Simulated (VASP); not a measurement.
# MgBe2S3 (Cmmm) in VASP: notebook

Runs on MgBe2S3. Level: PBE. Tasks: relaxation of cell and atoms.

Everything below comes from runs of VASP 6.6.1. Logs are shortened: lines on timing, memory, paths and dates and some standing lists are left out, and cuts for length are marked.

## 1. The cell of the first run

It takes space group Cmmm (No. 65, orthorhombic). Conventional cell: a = 5.398 Å, b = 9.065 Å, c = 4.188 Å, α = 90.00°, β = 90.00°, γ = 90.00°. Mg (site symmetry mmm) has 10 S at 3.07 to 3.42 Å and 8 Be at 3.37 Å within 4.0 Å. Within 3.5 Å of Be (site symmetry 2/m) lie 6 S at 2.62 to 2.64 Å and 2 Be at 2.70 Å and 4 Mg at 3.37 Å. Within 3.4 Å of S (site symmetry m2m) lie 5 S at 2.55 to 3.14 Å and 4 Be at 2.62 Å and 3 Mg at 3.07 Å. S (site symmetry mmm) has 4 S at 2.55 Å and 4 Be at 2.64 Å and 4 Mg at 3.42 Å within 3.5 Å.

The cell was built from a structure type or drawn by symmetry, and may not be a known phase.

## 2. Relaxation of cell and atoms, PBE

Input file INCAR:

```
SYSTEM = MgBe2S3
PREC = Accurate
ENCUT = 600
EDIFF = 1E-7
ISMEAR = 0
SIGMA = 0.1
LREAL = .False.
LASPH = .True.
NELM = 120
ALGO = Normal
ISIF = 3
LWAVE = .False.
LCHARG = .False.
GGA = PE
IBRION = 2
NSW = 90
EDIFFG = -0.04
GGA_COMPAT = .False.
NELMIN = 4
```

Input file KPOINTS:

```
regular mesh
0
Gamma
  4 4 4
  0 0 0
```

Input file POSCAR:

```
MgBe2S3
1.0
    2.6987739400     -4.5323429500      0.0000000000
    2.6987739400      4.5323429500      0.0000000000
    0.0000000000      0.0000000000      4.1876032100
Mg Be S
1 2 3
Direct
    0.0000000000      0.0000000000      0.0000000000
    0.5000000000      0.0000000000      0.5000000000
    0.0000000000      0.5000000000      0.5000000000
    0.6610916900      0.3389083100      0.0000000000
    0.3389083100      0.6610916900      0.0000000000
    0.5000000000      0.5000000000      0.5000000000
```

Potentials or basis: VASP PAW PBE potentials, release 64 (Mg_sv, Be, S).

Run with:

```sh
cat potpaw_PBE.64/Mg_sv/POTCAR potpaw_PBE.64/Be/POTCAR potpaw_PBE.64/S/POTCAR > POTCAR
mpirun -np 1 vasp_std > vasp.out
```

OUTCAR:

```text
SYSTEM = MgBe2S3
   PREC = Accurate
   ENCUT = 600
   EDIFF = 1E-7
   ISMEAR = 0
   LREAL = .False.
   LASPH = .True.
   NELM = 120
   ISIF = 3
   GGA = PE
   IBRION = 2
   NSW = 90
   EDIFFG = -0.04
   NELMIN = 4

 ion  position               nearest neighbor table
   1  0.000  0.000  0.000-
   2  0.500  0.000  0.500-
   3  0.000  0.500  0.500-
   4  0.661  0.339  0.000-   6 2.55   6 2.55
   5  0.339  0.661  0.000-   6 2.55   6 2.55
   6  0.500  0.500  0.500-   4 2.55   5 2.55   4 2.55   5 2.55

  LATTYP: Found a base centered orthorhombic cell.
 ALAT       =     5.3975478800
 B/A-ratio  =     1.6794081501
 C/A-ratio  =     0.7758343794

  Lattice vectors:

 A1 = (   2.6987739400,  -4.5323429500,   0.0000000000)
 A2 = (   2.6987739400,   4.5323429500,   0.0000000000)
 A3 = (   0.0000000000,   0.0000000000,   4.1876032100)

Analysis of symmetry for initial positions (statically):
=====================================================================
 Subroutine PRICEL returns:
 Original cell was already a primitive cell.

 Routine SETGRP: Setting up the symmetry group for a
 base centered orthorhombic supercell.

 Subroutine GETGRP returns: Found  8 space group operations
 (whereof  8 operations were pure point group operations)
 out of a pool of  8 trial point group operations.

The static configuration has the point symmetry D_2h.

Analysis of symmetry for dynamics (positions and initial velocities):
=====================================================================
 Subroutine PRICEL returns:
 Original cell was already a primitive cell.

 Routine SETGRP: Setting up the symmetry group for a
 base centered orthorhombic supercell.

 Subroutine GETGRP returns: Found  8 space group operations
 (whereof  8 operations were pure point group operations)
 out of a pool of  8 trial point group operations.

The dynamic configuration has the point symmetry D_2h.

 Subroutine INISYM returns: Found  8 space group operations
 (whereof  8 operations are pure point group operations),
 and found     1 'primitive' translations

----------------------------------------------------------------------------------------

                                     Primitive cell

  volume of cell :     102.4436

  direct lattice vectors                    reciprocal lattice vectors
     2.698773940 -4.532342950  0.000000000     0.185269315 -0.110318219  0.000000000
     2.698773940  4.532342950  0.000000000     0.185269315  0.110318219  0.000000000
     0.000000000  0.000000000  4.187603210     0.000000000  0.000000000  0.238800084

  length of vectors
     5.274989421  5.274989421  4.187603210     0.215626595  0.215626595  0.238800084

  position of ions in fractional coordinates (direct lattice)
     0.000000000  0.000000000  0.000000000
     0.500000000  1.000000000  0.500000000
     1.000000000  0.500000000  0.500000000
     0.661091690  0.338908310  0.000000000
     0.338908310  0.661091690  0.000000000
     0.500000000  0.500000000  0.500000000

  ion indices of the primitive-cell ions
   primitive index   ion index
                 1           1
                 2           2
                 3           3
                 4           4
                 5           5
                 6           6

----------------------------------------------------------------------------------------

 KPOINTS: regular mesh

Automatic generation of k-mesh.
 Grid dimensions read from file:
 generate k-points for:    4    4    4

 Generating k-lattice:

  Cartesian coordinates                     Fractional coordinates (reciprocal lattice)
     0.046317329 -0.027579555  0.000000000     0.250000000 -0.000000000  0.000000000
     0.046317329  0.027579555  0.000000000    -0.000000000  0.250000000  0.000000000
     0.000000000  0.000000000  0.059700021     0.000000000  0.000000000  0.250000000

  Length of vectors
     0.053906649  0.053906649  0.059700021

  Shift w.r.t. Gamma in fractional coordinates (k-lattice)
     0.000000000  0.000000000  0.000000000

 Subroutine IBZKPT returns following result:
 ===========================================

 Found     21 irreducible k-points:

 Following reciprocal coordinates:
            Coordinates               Weight
  0.000000  0.000000  0.000000      1.000000
  0.250000  0.000000  0.000000      4.000000
  0.500000  0.000000  0.000000      2.000000
  0.250000  0.250000  0.000000      2.000000
  0.500000  0.250000  0.000000      4.000000
 -0.250000  0.250000  0.000000      2.000000
[... 13 lines left out ...]
 -0.250000  0.250000  0.500000      2.000000
  0.500000  0.500000  0.500000      1.000000
   k-points           NKPTS =     21   k-points in BZ     NKDIM =     21   number of bands    NBANDS=     20
   number of dos      NEDOS =    301   number of ions     NIONS =      6
   total plane-waves  NPLWV =  63504
   dimension x,y,z NGX =    42 NGY =   42 NGZ =   36
   dimension x,y,z NGXF=    84 NGYF=   84 NGZF=   72
   ions per type =               1   2   3
   NGX,Y,Z   is equivalent  to a cutoff of  13.24, 13.24, 14.29 a.u.
   NGXF,Y,Z  is equivalent  to a cutoff of  26.47, 26.47, 28.58 a.u.
 SYSTEM =  MgBe2S3
   PREC   = accura    normal or accurate (medium, high low for compatibility)
   ISTART =      0    job   : 0-new  1-cont  2-samecut
   ICHARG =      2    charge: 1-file 2-atom 10-const
   ISPIN  =      1    spin polarized calculation?
   LNONCOLLINEAR =      F non collinear calculations
   LSORBIT =      F    spin-orbit coupling
   LASPH  =      T    aspherical Exc in radial PAW
   ENCUT  =  600.0 eV  44.10 Ry    6.64 a.u.  10.54 10.54  8.36*2*pi/ulx,y,z
   NELM   =    120;   NELMIN=  4; NELMDL= -5     # of ELM steps
   EDIFF  = 0.1E-06   stopping-criterion for ELM
   LREAL  =      F    real-space projection
   EDIFFG = -.4E-01   stopping-criterion for IOM
   NSW    =     90    number of steps for IOM
   IBRION =      2    ionic relax: 0-MD 1-quasi-New 2-CG
   NFREE  =      1    steps in history (QN), initial steepest desc. (CG)
   ISIF   =      3    stress and relaxation
   ISYM   =      2    0-nonsym 1-usesym 2-fastsym
   POTIM  = 0.5000    time-step for ionic-motion
   TEBEG  =    0.0;   TEEND  =   0.0 temperature during run
   PSTRESS=    0.0 pullay stress
   NELECT =      32.0000    total number of electrons
   NUPDOWN=      -1.0000    fix difference up-down
   EMIN   =  10.00;   EMAX   =-10.00  energy-range for DOS
   EFERMI =   0.00;   METHOD = LEGACY
   ISMEAR =     0;   SIGMA  =   0.10  broadening in eV -4-tet -1-fermi 0-gaus
   EFERMI_NEDOS =   21; number of points for ismear=-14 and -15
   IALGO  =     38    algorithm
   IMIX   =      4    mixing-type and parameters
     AMIX     =   0.40;   BMIX     =  1.00
     AMIX_MAG =   1.60;   BMIX_MAG =  1.00
  volume/ion in A,a.u.               =      17.07       115.22
  Fermi-wavevector in a.u.,A,eV,Ry     =   1.110785  2.099079 16.787449  1.233843
  Thomas-Fermi vector in A             =   2.247340
   LORBIT       =      0    0 simple, 1 ext, 2 COOP (PROOUT), +10 PAW based schemes
   GGA     = PE    functional components
   LHFCALC =     F    Hartree Fock is set to
   AEXX    =    0.0000 exact exchange contribution
   IVDW    =     0    specifies the selected vdW correction
   LEPSILON=     F    determine dielectric tensor
   LRPA    =     F    only Hartree local field effects (RPA)
 conjugate gradient relaxation of ions
 non-spin polarized calculation
 Gauss-broadening in eV      SIGMA  =   0.10
  energy-cutoff  :      600.00
  volume of cell :      102.44
 maximum number of plane-waves:      3442
   NGX = 21   NGY = 21   NGZ = 17

--------------------------------------- Ionic step        1  -------------------------------------------

 number of electron      32.0000020 magnetization

 Free energy of the ion-electron system (eV)
  ---------------------------------------------------
  ext. energy  EPLUGINS =         0.00000000
  ---------------------------------------------------
  free energy    TOTEN  =       -18.47324043 eV

  energy without entropy =      -18.46100970  energy(sigma->0) =      -18.46712506

------------------------ aborting loop because EDIFF is reached ----------------------------------------

  FORCE on cell =-STRESS in cart. coord.  units (eV):
  Direction    XX          YY          ZZ          XY          YZ          ZX
  --------------------------------------------------------------------------------------
  -------------------------------------------------------------------------------------
  Total       -7.2961413     -1.2832944     -2.5510591      0.0000000      0.0000000      0.0000000
  in kB     -114.1087709    -20.0702178    -39.8975575      0.0000000      0.0000000      0.0000000
  external PRESSURE =     -58.0255154 kB  Pullay stress =       0.0000000 kB
[... 101 lines left out ...]
  FREE ENERGIE OF THE ION-ELECTRON SYSTEM (eV)
  ---------------------------------------------------
  free  energy   TOTEN  =       -19.2640480851 eV

  energy  without entropy=      -19.2544830942  energy(sigma->0) =      -19.25926559

 E-fermi :   5.7564     XC(G=0):  -9.9391

 val. band max:        5.7299426906   @ k =   0.2500   0.2500   0.5000
 cond. band min:       5.7944301848   @ k =   0.2500   0.0000   0.2500
 fundamental gap:      0.0644874941
 Fermi energy:         5.7563786671

 k-point     1 :       0.0000    0.0000    0.0000
  band No.  band energies     occupation
      1     -71.3643      2.00000
      2     -38.2796      2.00000
      3     -38.2404      2.00000
      4     -38.0400      2.00000
      5      -9.7233      2.00000
      6      -7.4765      2.00000
[... 12 lines left out ...]
     19       6.8750      0.00000
[... 444 lines left out ...]
      4     -38.0189      2.00000
      5      -8.6348      2.00000
      6      -6.7399      2.00000
[... 12 lines left out ...]
     19       9.5938      0.00000
     20       9.6208      0.00000

[... ionic steps 4 to 27 ...]

--------------------------------------- Ionic step       28  -------------------------------------------

 number of electron      31.9999964 magnetization

------------------------ aborting loop because EDIFF is reached ----------------------------------------

  FORCE on cell =-STRESS in cart. coord.  units (eV):
  Direction    XX          YY          ZZ          XY          YZ          ZX
  --------------------------------------------------------------------------------------
  -------------------------------------------------------------------------------------
  Total        0.2007502      0.3813627     -0.5820908      0.0000000      0.0000000      0.0000000
  in kB        3.6388668      6.9127097    -10.5511764      0.0000000      0.0000000      0.0000000
  external PRESSURE =       0.0001334 kB  Pullay stress =       0.0000000 kB
[... 65 lines left out ...]
  energy  without entropy=      -20.9520197767  energy(sigma->0) =      -20.95806143

--------------------------------------- Ionic step       30  -------------------------------------------

 number of electron      31.9999966 magnetization

 Free energy of the ion-electron system (eV)
  ---------------------------------------------------
  ext. energy  EPLUGINS =         0.00000000
  ---------------------------------------------------
  free energy    TOTEN  =       -20.96488327 eV

  energy without entropy =      -20.95270722  energy(sigma->0) =      -20.95879524

 E-fermi :   6.1436     XC(G=0): -10.1027

 val. band max:        6.0951907431   @ k =   0.2500   0.2500   0.5000
 cond. band min:       6.1915679258   @ k =   0.2500   0.0000   0.5000
 fundamental gap:      0.0963771827
 Fermi energy:         6.1436092404

 k-point     1 :       0.0000    0.0000    0.0000
  band No.  band energies     occupation
      1     -70.9086      2.00000
      2     -37.8056      2.00000
      3     -37.7688      2.00000
      4     -37.6002      2.00000
      5      -9.5922      2.00000
      6      -7.3358      2.00000
[... 12 lines left out ...]
     19       7.5002      0.00000
[... 492 lines left out ...]
  FREE ENERGIE OF THE ION-ELECTRON SYSTEM (eV)
  ---------------------------------------------------
  free  energy   TOTEN  =       -20.9648832651 eV

  energy  without entropy=      -20.9527072161  energy(sigma->0) =      -20.95879524

 reached required accuracy - stopping structural energy minimisation
```

Run time: 25 min. Hardware: 1 thread of AMD EPYC 7R43 (Zen 3), shared host; peak memory 0.24 GiB.

Results:

* Free energy: -20.9649 eV
* Relaxed volume: 14.69 Å³/atom
* Relaxed cell: a = 6.677 Å, b = 6.677 Å, c = 3.375 Å, α = 90.00°, β = 90.00°, γ = 144.14°
* Space group after relaxing (to 0.1 Å): Cmmm (No. 65)
* Energy gained by relaxing: 415.3 meV/atom
* Ionic steps: 30
* Pressure after relaxing: 0.1 GPa
* Largest force after relaxing: 0.004 eV/Å
* Band gap on the k mesh: zero (bands 16 and 17 overlap by 0.44 eV)

Forces in eV/Å, atoms in the order of the input:
```
Mg   0.000  0.000  0.000
Be   0.000  0.000  0.000
Be   0.000  0.000  0.000
S    0.000  0.004  0.000
S    0.000 -0.004  0.000
S    0.000  0.000  0.000
```

Step by step:
```
step  energy change (eV)  largest force (eV/Å)  pressure (GPa)  volume (Å³)
   1              0.0000                1.6197           -5.80       102.44
   2             -0.6092                1.2411           -1.84        93.48
   3             -0.7908                0.1924            4.01        85.83
   4             -0.7946                0.3286            3.10        86.82
   5             -0.9082                0.2723            1.13        89.17
   6             -0.9226                0.5562            0.27        90.32
   7             -0.9910                0.6402           -0.59        91.37
   8             -1.2392                0.5941           -2.83        94.30
   9             -1.4763                0.1512           -5.63        99.13
  10             -1.4754                0.0839           -4.98        97.99
  11             -1.4826                0.0085           -5.20        98.38
  12             -1.5019                0.0418           -5.22        98.34
  13             -1.5460                0.2093           -5.29        98.19
  14             -1.5577                0.5050           -5.54        97.73
  15             -1.5657                0.3955           -5.39        97.96
  16             -1.6201                0.3998           -4.99        97.03
  17             -1.7720                0.4302           -3.56        94.24
  18             -1.9771                0.6366            0.31        88.73
  19             -1.7436                1.5499           13.71        77.96
  20             -2.0263                0.8031            2.90        85.97
  21             -2.1227                0.8262            2.55        86.13
  22             -2.2953                0.9770            1.72        86.39
  23             -2.3064                1.0506            1.61        86.39
  24             -2.4016                0.8141            0.07        87.86
  25             -2.4387                0.2628           -3.53        91.64
  26             -2.4684                0.2249           -2.00        89.98
  27             -2.4874                0.1090            0.12        88.30
  28             -2.4875                0.0883            0.00        88.39
  29             -2.4909                0.0406            0.05        88.26
  30             -2.4916                0.0045            0.07        88.15
```

Final structure:
```
Mg Be S
1.0
     2.05579   -6.35299    0.00000
     2.05579    6.35299    0.00000
     0.00000    0.00000    3.37484
Mg Be S
1 2 3
Direct
  0.00000 0.00000 0.00000
  0.50000 0.00000 0.50000
  0.00000 0.50000 0.50000
  0.67006 0.32994 0.00000
  0.32994 0.67006 0.00000
  0.50000 0.50000 0.50000
```

Caveat: the k points lie up to 0.47 Å⁻¹ apart in the final cell; the cutoff is under 1.25 times the usual one of these potentials, so pressure, stress and relaxed cells hold a basis-set (Pulay) error; semilocal functionals underestimate gaps, so a narrow gap can read as zero; a cell axis changed by over 15 % at a fixed basis, so the end point is rough.

[end of part 1 of 2]

The «fundamental gap» in VASP's log is the distance between the sampled levels on either side of the Fermi energy, which even a metal has on a finite mesh.

Follow-up:

A setting needs another look in one of the VASP runs behind these results (MgBe2S3, PBE, 4×4×4 mesh, Mg_sv). ENCUT = 600 eV leaves little margin over the default cutoff (ENMAX) of the Mg_sv potential. An incomplete basis shows most in the stress, where it acts as a false pressure (Pulay stress), and so also in a relaxed cell. The usual choice for stresses is about 1.3 times the largest ENMAX.

So the calculation was run again with this line in the INCAR, all else as before:

```
ENCUT = 650
```

|  | first run | second run |
| --- | --- | --- |
| relaxed volume per atom (Å³) | 14.69 | 14.97 |
| relaxed length of the first cell vector (Å) | 6.677 | 6.925 |
| relaxed length of the third cell vector (Å) | 3.375 | 3.314 |

With the change the relaxed volume per atom grows by 0.28 Å³ (1.9 %). As far as this setting goes, the second run's values are the better ones. But the second run ends far from its input cell, whose plane waves it kept, so it should be relaxed again from there. The other settings and the input cell are as before, and weren't tested.

Both runs used VASP 6.6.1, the later one in a build with local bug fixes that don't change this comparison. The second took 14 min on one core of an Intel Xeon 6975P-C, on a shared host.
